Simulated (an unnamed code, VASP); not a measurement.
# Cross-check of TiSeS between VASP and the unnamed code, part 2 of 3

Wanted: the spread between two codes on one cell, functional and k mesh. The cell is taken from a series of runs on this material, whose earlier steps may have relaxed, scaled, displaced or heated it; both programs get it as it stands.

VASP 6.6.1 and the unnamed code.

So far: The starting structure; the unnamed code: zone-centre phonons, PBEsol, pair 1.

**3. VASP: zone-centre phonons, PBEsol, pair 1**

Level of this step: PBEsol, no spin polarisation; plane waves and PAW (Ti_sv, S, Se) (VASP).

The same cell, functional, mesh and smearing now go to VASP, with its own data sets.

Lines of VASP's logs that name or quote its potential files are left out.

Input file INCAR:

```
SYSTEM = TiSeS
PREC = Accurate
ENCUT = 500
EDIFF = 1E-08
NELM = 120
ISMEAR = 1
SIGMA = 0.2
LREAL = .FALSE.
ALGO = Normal
GGA = PS
NBANDS = 18
LASPH = .TRUE.
LORBIT = 11
LWAVE = .FALSE.
LCHARG = .FALSE.
ISIF = 2
LDIPOL = .TRUE.
IDIPOL = 3
DIPOL = 0.5 0.5 0.332
LVHAR = .TRUE.
IBRION = 8
GGA_COMPAT = .FALSE.
NELMDL = -8
KPAR = 2
```

Input file POSCAR:

```
TiSeS
1.0
    3.4099453813      0.0000000000      0.0000000000
   -1.7049726907      2.8645063459      0.0000000000
    0.0000000000      0.0000000000     30.0000000000
Ti S Se
1 1 1
Direct
    0.9989521249      0.9979042499      0.3352742092
    0.3362086034      0.6724172067      0.3809443688
    0.6648392717      0.3296785434      0.2804480887
```

Input file KPOINTS:

```
Automatic mesh
0
Gamma
15 15 1
0 0 0
```

PAW data sets: Ti_sv, S and Se (PBE family, release 64).

Command:

```
> mpirun -np 2 vasp_std
```

Numbers of over 12 decimals in the logs are rounded to 6 here.

What it wrote:

```text
[banner, memory and clock lines left out]
running    2 mpi-ranks, on    1 nodes
 distrk:  each k-point on    1 cores,    2 groups
 distr:  one band on    1 cores,    1 groups

 POSCAR found type information on POSCAR TiS Se
 POSCAR found :  3 types and       3 ions
|                                                                             |
|               ----> ADVICE to this user running VASP <----                  |
|                                                                             |
|     You enforced a specific xc type in the INCAR file but a different       |
|     [... a line on the potential file left out ...]
|     I HOPE YOU KNOW WHAT YOU ARE DOING!                                     |
|                                                                             |

 LDA part: xc-table for (Slater+PW92), standard interpolation
 POSCAR, INCAR and KPOINTS ok, starting setup
 FFT: planning ... GRIDC
 FFT: planning ... GRID_SOFT
 FFT: planning ... GRID
 WAVECAR not read
 entering main loop
       N       E                     dE             d eps       ncg     rms          rms(c)
DAV:   1     0.173418699965E+03    0.17342E+03   -0.10528E+04  2816   0.981E+02
DAV:   2     0.283387204782E+01   -0.17058E+03   -0.16600E+03  3020   0.241E+02
DAV:   3    -0.221241987778E+02   -0.24958E+02   -0.24749E+02  4014   0.861E+01
DAV:   4    -0.232577326416E+02   -0.11335E+01   -0.11312E+01  3170   0.178E+01
DAV:   5    -0.233445105237E+02   -0.86778E-01   -0.86762E-01  3588   0.397E+00
DAV:   6    -0.233455357489E+02   -0.10252E-02   -0.10252E-02  3330   0.527E-01
DAV:   7    -0.233455737766E+02   -0.38028E-04   -0.38027E-04  3550   0.838E-02
DAV:   8    -0.233455740744E+02   -0.29779E-06   -0.29768E-06  3400   0.912E-03    0.141E+01
DAV:   9    -0.214751710560E+02    0.18704E+01   -0.30198E+01  2770   0.449E+01    0.101E+01
DAV:  10    -0.206893201801E+02    0.78585E+00   -0.20442E+01  3060   0.333E+01    0.601E+00
DAV:  11    -0.202755606328E+02    0.41376E+00   -0.40480E+00  2552   0.160E+01    0.194E+00
DAV:  12    -0.202328578059E+02    0.42703E-01   -0.28622E-01  2618   0.420E+00    0.701E-01
DAV:  13    -0.202304328310E+02    0.24250E-02   -0.14012E-02  3016   0.905E-01    0.486E-01
DAV:  14    -0.202283632686E+02    0.20696E-02   -0.44403E-03  2732   0.495E-01    0.233E-01
[...]
DAV:  27    -0.202284883089E+02   -0.36306E-05   -0.16768E-07  2856   0.240E-03    0.587E-04
DAV:  28    -0.202284902731E+02   -0.19642E-05   -0.57662E-08  2662   0.156E-03    0.282E-04
DAV:  29    -0.202284911263E+02   -0.85320E-06   -0.11903E-08  2418   0.416E-04    0.125E-04
DAV:  30    -0.202284913353E+02   -0.20900E-06   -0.20570E-09  2112   0.333E-04    0.122E-04
DAV:  31    -0.202284914584E+02   -0.12308E-06   -0.11230E-09  1878   0.269E-04    0.639E-05
DAV:  32    -0.202284914721E+02   -0.13709E-07    0.28884E-10  1674   0.943E-05    0.347E-05
DAV:  33    -0.202284914895E+02   -0.17333E-07    0.25814E-10  1552   0.550E-05    0.844E-06
DAV:  34    -0.202284914918E+02   -0.23829E-08    0.37859E-10  1594   0.335E-05
   1 F= -.20228491E+02 E0= -.20229086E+02  d E =0.178237E-02
 Linear response reoptimize wavefunctions to high precision
DAV:   1    -0.202284914924E+02   -0.56434E-09    0.40459E-10  1594   0.146E-05
DAV:   2    -0.202284914924E+02    0.90949E-11    0.40290E-10  1532   0.634E-06
 Linear response DOF=           9
 Linear response progress:
  Degree of freedom:   1/  9
       N       E                     dE             d eps       ncg     rms          rms(c)
RMM:   1    -0.713535473583E+00   -0.71354E+00    0.12153E+01  4071   0.133E+02
RMM:   2    -0.683518923876E+00    0.30017E-01   -0.32647E-01  7194   0.479E+00    0.237E-01
RMM:   3    -0.680815552864E+00    0.27034E-02   -0.23995E-02  8219   0.104E+00    0.122E-01
[...]
RMM:  11    -0.992529837716E-01   -0.14604E-06   -0.53597E-06 10929   0.934E-04    0.948E-05
RMM:  12    -0.992526008139E-01    0.38296E-06   -0.37553E-07 10999   0.505E-04    0.492E-05
RMM:  13    -0.992524799010E-01    0.12091E-06   -0.23025E-06 10963   0.293E-04    0.218E-05
RMM:  14    -0.992525238046E-01   -0.43904E-07   -0.57242E-07 11098   0.164E-04    0.119E-05
RMM:  15    -0.992525712078E-01   -0.47403E-07   -0.54969E-07 11187   0.952E-05    0.548E-06
RMM:  16    -0.992525872680E-01   -0.16060E-07   -0.77151E-08 11138   0.567E-05    0.143E-06
RMM:  17    -0.992525990084E-01   -0.11740E-07   -0.18669E-07 11158   0.347E-05    0.194E-06
RMM:  18    -0.992526007044E-01   -0.16961E-08   -0.26143E-08 11037   0.226E-05    0.392E-07
 first order change of Fermi-energy  -0.63209E-03
 force on displaced ion       2 direction 1 :  -5.326   0.013   0.000
 Linear response progress:
  Degree of freedom:   5/  9
       N       E                     dE             d eps       ncg     rms          rms(c)
RMM:   1    -0.114683283773E+00   -0.11468E+00   -0.17068E-01  5688   0.202E+00
RMM:   2    -0.969855423482E-01    0.17698E-01   -0.11439E-02  4595   0.636E-01    0.114E-01
RMM:   3    -0.975547988149E-01   -0.56926E-03   -0.13572E-03  4939   0.209E-01    0.539E-02
RMM:   4    -0.979879427623E-01   -0.43314E-03   -0.55225E-04  5380   0.103E-01    0.248E-02
RMM:   5    -0.981256884339E-01   -0.13775E-03   -0.12077E-04  5243   0.607E-02    0.202E-02
[...]
RMM:   9    -0.142002837708E+00   -0.37655E-04   -0.95068E-06  5976   0.133E-02    0.308E-03
RMM:  10    -0.142042080472E+00   -0.39243E-04   -0.10423E-05  5583   0.719E-03    0.146E-03
RMM:  11    -0.142073836846E+00   -0.31756E-04   -0.10782E-05  5377   0.477E-03    0.593E-04
RMM:  12    -0.142082360426E+00   -0.85236E-05   -0.90576E-06  5750   0.270E-03    0.325E-04
RMM:  13    -0.142092211013E+00   -0.98506E-05   -0.57472E-06  5441   0.189E-03    0.192E-04
RMM:  14    -0.142093163928E+00   -0.95291E-06   -0.56825E-06  5533   0.135E-03    0.180E-04
RMM:  15    -0.142092056970E+00    0.11070E-05   -0.38580E-06  5672   0.844E-04    0.911E-05
RMM:  16    -0.142091018561E+00    0.10384E-05   -0.21137E-06  5836   0.520E-04    0.318E-05
RMM:  17    -0.142089734066E+00    0.12845E-05   -0.12027E-06  6002   0.311E-04    0.239E-05
RMM:  18    -0.142088759285E+00    0.97478E-06   -0.86915E-07  6081   0.182E-04    0.197E-05
RMM:  19    -0.142088335762E+00    0.42352E-06   -0.70627E-07  5904   0.113E-04    0.642E-06
RMM:  20    -0.142088142327E+00    0.19343E-06   -0.35531E-07  6063   0.686E-05    0.557E-06
RMM:  21    -0.142088096693E+00    0.45634E-07   -0.22062E-07  6023   0.434E-05    0.421E-06
RMM:  22    -0.142088103006E+00   -0.63125E-08   -0.99796E-08  6012   0.289E-05    0.191E-06
 first order change of Fermi-energy  -0.10489E+01
 force on displaced ion       2 direction 3 :   0.000  -0.287  -4.865
 Linear response progress:
  Degree of freedom:   7/  9
       N       E                     dE             d eps       ncg     rms          rms(c)
RMM:   1    -0.781438723444E-01   -0.78144E-01   -0.22253E-02  9996   0.137E+00
RMM:   2    -0.727333518285E-01    0.54105E-02   -0.49900E-03  7923   0.373E-01    0.708E-02
RMM:   3    -0.730603884686E-01   -0.32704E-03   -0.13588E-03  9458   0.137E-01    0.417E-02
RMM:   4    -0.734370957475E-01   -0.37671E-03   -0.27904E-04  9246   0.761E-02    0.774E-03
RMM:   5    -0.734285829525E-01    0.85128E-05   -0.89873E-05 10137   0.342E-02    0.486E-03
RMM:   6    -0.734263796220E-01    0.22033E-05   -0.16100E-05  9977   0.152E-02    0.233E-03
RMM:   7    -0.734292107283E-01   -0.28311E-05   -0.33111E-06  9802   0.801E-03    0.197E-03
RMM:   8    -0.734315898387E-01   -0.23791E-05   -0.21756E-06  9761   0.439E-03    0.761E-04
RMM:   9    -0.734334051808E-01   -0.18153E-05   -0.32450E-07 10696   0.230E-03    0.200E-04
RMM:  10    -0.734336644941E-01   -0.25931E-06    0.24295E-07 10881   0.108E-03    0.111E-04
RMM:  11    -0.734340065223E-01   -0.34203E-06    0.59478E-09 11039   0.572E-04    0.310E-05
RMM:  12    -0.734339997265E-01    0.67958E-08    0.18833E-09 11136   0.303E-04    0.189E-05
 first order change of Fermi-energy  -0.70579E-03
 force on displaced ion       3 direction 1 :  -3.118  -0.001   0.000
 Linear response progress:
  Degree of freedom:   8/  9
       N       E                     dE             d eps       ncg     rms          rms(c)
RMM:   1    -0.772860684678E-01   -0.77286E-01   -0.25504E-02  5630   0.138E+00
RMM:   2    -0.718217193732E-01    0.54643E-02   -0.50678E-03  4521   0.378E-01    0.718E-02
RMM:   3    -0.721544900366E-01   -0.33277E-03   -0.13915E-03  5272   0.138E-01    0.424E-02
RMM:   4    -0.725289555176E-01   -0.37447E-03   -0.30642E-04  5009   0.826E-02    0.179E-02
RMM:   5    -0.725439844350E-01   -0.15029E-04   -0.89521E-05  5273   0.484E-02    0.798E-03
RMM:   6    -0.725310814573E-01    0.12903E-04   -0.22359E-05  5667   0.220E-02    0.348E-03
RMM:   7    -0.725295323313E-01    0.15491E-05   -0.52268E-06  5923   0.958E-03    0.107E-03
RMM:   8    -0.725322739977E-01   -0.27417E-05   -0.31888E-08  6141   0.416E-03    0.652E-04
RMM:   9    -0.725340851459E-01   -0.18111E-05    0.90724E-09  6038   0.209E-03    0.291E-04
RMM:  10    -0.725349273244E-01   -0.84218E-06    0.30457E-07  6152   0.114E-03    0.978E-05
RMM:  11    -0.725346632626E-01    0.26406E-06    0.46018E-07  6147   0.596E-04    0.361E-05
RMM:  12    -0.725347106443E-01   -0.47382E-07   -0.45481E-07  6276   0.333E-04    0.217E-05
RMM:  13    -0.725347029840E-01    0.76604E-08    0.14063E-08  6262   0.180E-04    0.922E-06
 first order change of Fermi-energy   0.41643E-01
 force on displaced ion       3 direction 2 :   0.000  -2.897  -0.294
 Linear response progress:
  Degree of freedom:   9/  9
       N       E                     dE             d eps       ncg     rms          rms(c)
RMM:   1    -0.158973778030E+00   -0.15897E+00   -0.16087E-01  4828   0.273E+00
RMM:   2    -0.124181068233E+00    0.34793E-01   -0.21155E-02  4665   0.686E-01    0.245E-01
RMM:   3    -0.120936234412E+00    0.32448E-02   -0.14586E-02  4632   0.482E-01    0.204E-01
[... 13 lines left out ...]
RMM:  17    -0.119444339642E+00    0.15115E-05   -0.10469E-06  5731   0.350E-04    0.676E-05
RMM:  18    -0.119443282596E+00    0.10570E-05   -0.36207E-07  5842   0.206E-04    0.209E-05
RMM:  19    -0.119443052297E+00    0.23030E-06   -0.31643E-07  6078   0.117E-04    0.128E-05
RMM:  20    -0.119442724708E+00    0.32759E-06   -0.16320E-07  5861   0.710E-05    0.838E-06
RMM:  21    -0.119442523953E+00    0.20076E-06   -0.12252E-07  5560   0.522E-05    0.521E-06
RMM:  22    -0.119442529315E+00   -0.53626E-08   -0.71051E-08  6065   0.316E-05    0.474E-06
 first order change of Fermi-energy  -0.66925E+00
 force on displaced ion       3 direction 3 :   0.000  -0.359  -4.378
 Linear response finished
```

OUTCAR, selected parts (step 3):

```text
ion  position               nearest neighbor table
   1  0.999  0.998  0.335-   2 2.37   2 2.38   2 2.38   3 2.52   3 2.55   3 2.55
   2  0.336  0.672  0.381-   1 2.37   1 2.38   1 2.38
   3  0.665  0.330  0.280-   1 2.52   1 2.55   1 2.55

  LATTYP: Found a base centered orthorhombic cell.
 ALAT       =     3.4099453813
 B/A-ratio  =     1.6800892833
 C/A-ratio  =     8.7977948751

 Subroutine GETGRP returns: Found  2 space group operations
 (whereof  2 operations were pure point group operations)

The static configuration has the point symmetry C_1h.

 Found     64 irreducible k-points:

   k-points           NKPTS =     64   k-points in BZ     NKDIM =     64   number of bands    NBANDS=     18

   dimension x,y,z NGX =    28 NGY =   24 NGZ =  224
   dimension x,y,z NGXF=    56 NGYF=   48 NGZF=  448

   ENCUT  =  500.0 eV  36.75 Ry    6.06 a.u.   6.22  6.08 54.70*2*pi/ulx,y,z

   NELECT =      24.0000    total number of electrons

 k-points in reciprocal lattice and weights: Automatic mesh
   0.00000000  0.00000000  0.00000000       0.004
   0.06666667 -0.00000000  0.00000000       0.018
   0.13333333 -0.00000000  0.00000000       0.018
   0.20000000 -0.00000000  0.00000000       0.018
   0.26666667 -0.00000000  0.00000000       0.018
   0.33333333 -0.00000000  0.00000000       0.018
   0.40000000 -0.00000000  0.00000000       0.018
   0.46666667 -0.00000000  0.00000000       0.018
   0.00000000  0.06666667  0.00000000       0.009
[...]
0.00000000  0.46666667  0.00000000       0.009
   0.06666667  0.46666667  0.00000000       0.009

 dipolmoment           0.000000      0.000000      0.004953 electrons x Angstroem

 average (electrostatic) potential at core
       1 -84.4596       2 -94.5818       3 -61.0105

  Total        0.3227408      1.3429729      0.0507344     -0.0000000      0.0024285     -0.0000000
  in kB        1.7645986      7.3427606      0.2773926     -0.0000000      0.0132779     -0.0000000
  external PRESSURE =       3.1282506 kB  Pullay stress =       0.0000000 kB

  energy-cutoff  :      500.00
  volume of cell :      293.03
      direct lattice vectors                 reciprocal lattice vectors
     3.409945381  0.000000000  0.000000000     0.293259829  0.174550146  0.000000000
    -1.704972691  2.864506346  0.000000000     0.000000000  0.349100291  0.000000000
     0.000000000  0.000000000 30.000000000     0.000000000  0.000000000  0.033333333

 POSITION                                       TOTAL-FORCE (eV/Angst)
 -----------------------------------------------------------------------------------
      1.70497      2.85850     10.05823        -0.000000      0.001021      0.008308
      0.00000      1.92614     11.42833        -0.000000      0.000293      0.018875
      1.70497      0.94437      8.41344         0.000000     -0.001314     -0.027184
 -----------------------------------------------------------------------------------
    total drift:                               -0.000005      0.000281     -0.000554

 Eigenvectors and eigenvalues of the dynamical matrix
 ----------------------------------------------------

   1 f  =   14.426556 THz    90.644725 2PiTHz  481.218114 cm-1    59.663415 meV
             X         Y         Z           dx          dy          dz
      1.704973  2.858503 10.058226     0.000000   -0.018391   -0.958954
      0.000000  1.926143 11.428331    -0.000000    0.012401    0.261552
      1.704973  0.944366  8.413443    -0.000000    0.006380    0.107077

   2 f  =    7.742375 THz    48.646779 2PiTHz  258.257841 cm-1    32.019877 meV
             X         Y         Z           dx          dy          dz
      1.704973  2.858503 10.058226    -0.000000    0.053830   -0.130548
      0.000000  1.926143 11.428331     0.000000   -0.116067   -0.736456
      1.704973  0.944366  8.413443    -0.000000    0.031825    0.650545

   3 f  =    7.485854 THz    47.035011 2PiTHz  249.701227 cm-1    30.958992 meV
             X         Y         Z           dx          dy          dz
      1.704973  2.858503 10.058226     0.549453   -0.000000   -0.000000
      0.000000  1.926143 11.428331    -0.829511    0.000000   -0.000000
      1.704973  0.944366  8.413443     0.100059   -0.000000    0.000000

   4 f  =    7.050327 THz    44.298508 2PiTHz  235.173579 cm-1    29.157795 meV
             X         Y         Z           dx          dy          dz
      1.704973  2.858503 10.058226     0.000000    0.468129   -0.005554
      0.000000  1.926143 11.428331    -0.000000   -0.854578    0.089526
      1.704973  0.944366  8.413443     0.000000    0.180409   -0.099796

   5 f  =    4.292537 THz    26.970807 2PiTHz  143.183630 cm-1    17.752500 meV
             X         Y         Z           dx          dy          dz
      1.704973  2.858503 10.058226    -0.629514    0.000000   -0.000000
      0.000000  1.926143 11.428331    -0.332257    0.000000   -0.000000
      1.704973  0.944366  8.413443     0.702366   -0.000000   -0.000000

   6 f  =    3.945836 THz    24.792417 2PiTHz  131.618913 cm-1    16.318658 meV
             X         Y         Z           dx          dy          dz
      1.704973  2.858503 10.058226    -0.000000   -0.690118    0.023226
      0.000000  1.926143 11.428331    -0.000000   -0.232886    0.024880
      1.704973  0.944366  8.413443     0.000000    0.684194    0.014909

   7 f/i=    0.003890 THz     0.024439 2PiTHz    0.129743 cm-1     0.016086 meV
             X         Y         Z           dx          dy          dz
      1.704973  2.858503 10.058226     0.549375   -0.000000    0.000000
      0.000000  1.926143 11.428331     0.448905   -0.000000    0.000000
      1.704973  0.944366  8.413443     0.704749   -0.000000   -0.000000

   8 f/i=    0.004985 THz     0.031321 2PiTHz    0.166280 cm-1     0.020616 meV
             X         Y         Z           dx          dy          dz
      1.704973  2.858503 10.058226     0.000000    0.548023   -0.000022
      0.000000  1.926143 11.428331     0.000000    0.449143   -0.000110
      1.704973  0.944366  8.413443     0.000000    0.705649    0.000136

   9 f/i=    5.146487 THz    32.336331 2PiTHz  171.668323 cm-1    21.284150 meV
             X         Y         Z           dx          dy          dz
      1.704973  2.858503 10.058226     0.000000   -0.032053   -0.250588
      0.000000  1.926143 11.428331    -0.000000    0.010326   -0.616920
      1.704973  0.944366  8.413443    -0.000000    0.018360   -0.745080

 ELASTIC MODULI CONTR FROM IONIC RELAXATION (kBar)
 Direction    XX          YY          ZZ          XY          YZ          ZX
 --------------------------------------------------------------------------------
 XX         -98.4018    -65.0104   -159.5197      0.0000     45.3298     -0.0000
 YY         -65.0104   -108.2229   -165.1902      0.0000    -55.1420      0.0000
 ZZ        -159.5197   -165.1902   -313.8978      0.0000     -5.1202      0.0000
 XY           0.0000      0.0000      0.0000    -16.5986      0.0000     45.6342
 YZ          45.3298    -55.1420     -5.1202      0.0000   -155.2967      0.0000
 ZX          -0.0000      0.0000      0.0000     45.6342      0.0000   -129.5737
 --------------------------------------------------------------------------------

 vacuum level on the upper side and lower side of the slab         2.223         2.132
```

This run has no spin polarisation, so a moment on Ti, if there is one, isn't seen.

**4. Side by side**

Known differences besides the potentials themselves: the unnamed code cuts the interaction across the vacuum, VASP repeats the sheet with a dipole correction (LDIPOL); the data sets hold 34 valence electrons in the unnamed code (on its PAW soft_1 files) and 24 in VASP; the cutoff is 420 eV in the unnamed code and 500 eV in VASP; the unnamed code makes its cores anew for this functional, VASP keeps those of its PBE data sets. Total energies have different zeros and are not compared.

Both answers:

```
                              quantity  unnamed   VASP  difference
frequency 1 of the sorted lists (cm⁻¹)     0.0  -171.7      +171.7
```

That frequency is where the two lists differ most. Here are all the zone-centre modes by rising frequency (cm⁻¹; imaginary ones negative). Three are rigid translations and should lie at zero:

```
program                                                         modes
 unnamed      0.0, 0.0, 0.0, 130.0, 131.3, 234.8, 239.2, 249.7, 384.4
   VASP  -171.7, -0.2, -0.1, 131.6, 143.2, 235.2, 249.7, 258.3, 481.2
```

Not compared: the zone-centre modes one by one (VASP has an acoustic mode far from zero). Where the cell holds vacuum, a pressure given here is an average over it and none of the material.

**Rerun: the dipole correction in a response run**

The input of VASP's phonon run in step 3 combines linear response (IBRION = 8) with the dipole correction (LDIPOL). VASP doesn't warn of that, but in this version the combination can spoil the modes that move atoms along the normal. The modes show it: a free slab can be moved in any direction at no cost, so three of them must be zero, yet only two lie within 10 cm⁻¹ of zero.

The rerun leaves the dipole correction out. Changes to INCAR:

```diff
-LDIPOL = .TRUE.
-IDIPOL = 3
-DIPOL = 0.5 0.5 0.332
-LVHAR = .TRUE.
-KPAR = 2
+KPAR = 16
```

KPAR shares the k points among the ranks. The runs of the test:

| run | LDIPOL |
| --- | --- |
| first run | on |
| rerun | off |
| finite displacements | on |

The modes in cm⁻¹, with imaginary ones negative and each column sorted, so that a row need not be the same vibration throughout:

| no. | first run | rerun | finite displacements | unnamed code, unchanged |
| --- | --- | --- | --- | --- |
| 1 | -171.7 | -0.2 | -0.2 | 0.0 |
| 2 | -0.2 | -0.1 | -0.1 | 0.0 |
| 3 | -0.1 | 0.0 | 0.0 | 0.0 |
| 4 | 131.6 | 131.0 | 131.0 | 130.0 |
| 5 | 143.2 | 143.1 | 132.4 | 131.3 |
| 6 | 235.2 | 235.3 | 235.2 | 234.8 |
| 7 | 249.7 | 249.7 | 239.7 | 239.2 |
| 8 | 258.3 | 250.0 | 249.9 | 249.7 |
| 9 | 481.2 | 384.8 | 385.1 | 384.4 |

Finite displacements (IBRION = 6) are an independent check, and do work with the dipole correction. Row by row, the rerun and that check differ most at no. 5 (143.1 against 132.4 cm⁻¹) and no. 7 (249.7 against 239.7 cm⁻¹). Where the two methods differ, the frequency stays in doubt. The first run was on 2 MPI ranks of Intel Xeon Platinum 8488C (Sapphire Rapids), shared host. The new runs used another build of VASP 6.6.1, on 16 MPI ranks of AMD EPYC (Zen 4) in a virtual machine, shared host.

Row by row, the first run and the rerun differ most at no. 1 (-171.7 against -0.2 cm⁻¹), no. 8 (258.3 against 250.0 cm⁻¹) and no. 9 (481.2 against 384.8 cm⁻¹). Row by row, the rerun and the unnamed code differ most at no. 5 (143.1 against 131.3 cm⁻¹) and no. 7 (249.7 against 239.2 cm⁻¹). These values supersede the first ones. Other numbers and conclusions above still rest on the first settings, and may be off too.

(Continued in part 3 of 3.)

[Lines on the potential files, build, host, timing and source positions are cut from VASP's logs without a mark.]

[Logs are printed without paths, hosts, clocks, repeated set-up lines and the standing remarks that a program may print on its own settings, such as how far it seeks lower states.]

[Hosts, paths, dates, database ids (printed as entryN), source tags and the programs' standing remarks are cut or masked in the printed files.]

[VASP runs that did not converge can be left out without a line of their own.]
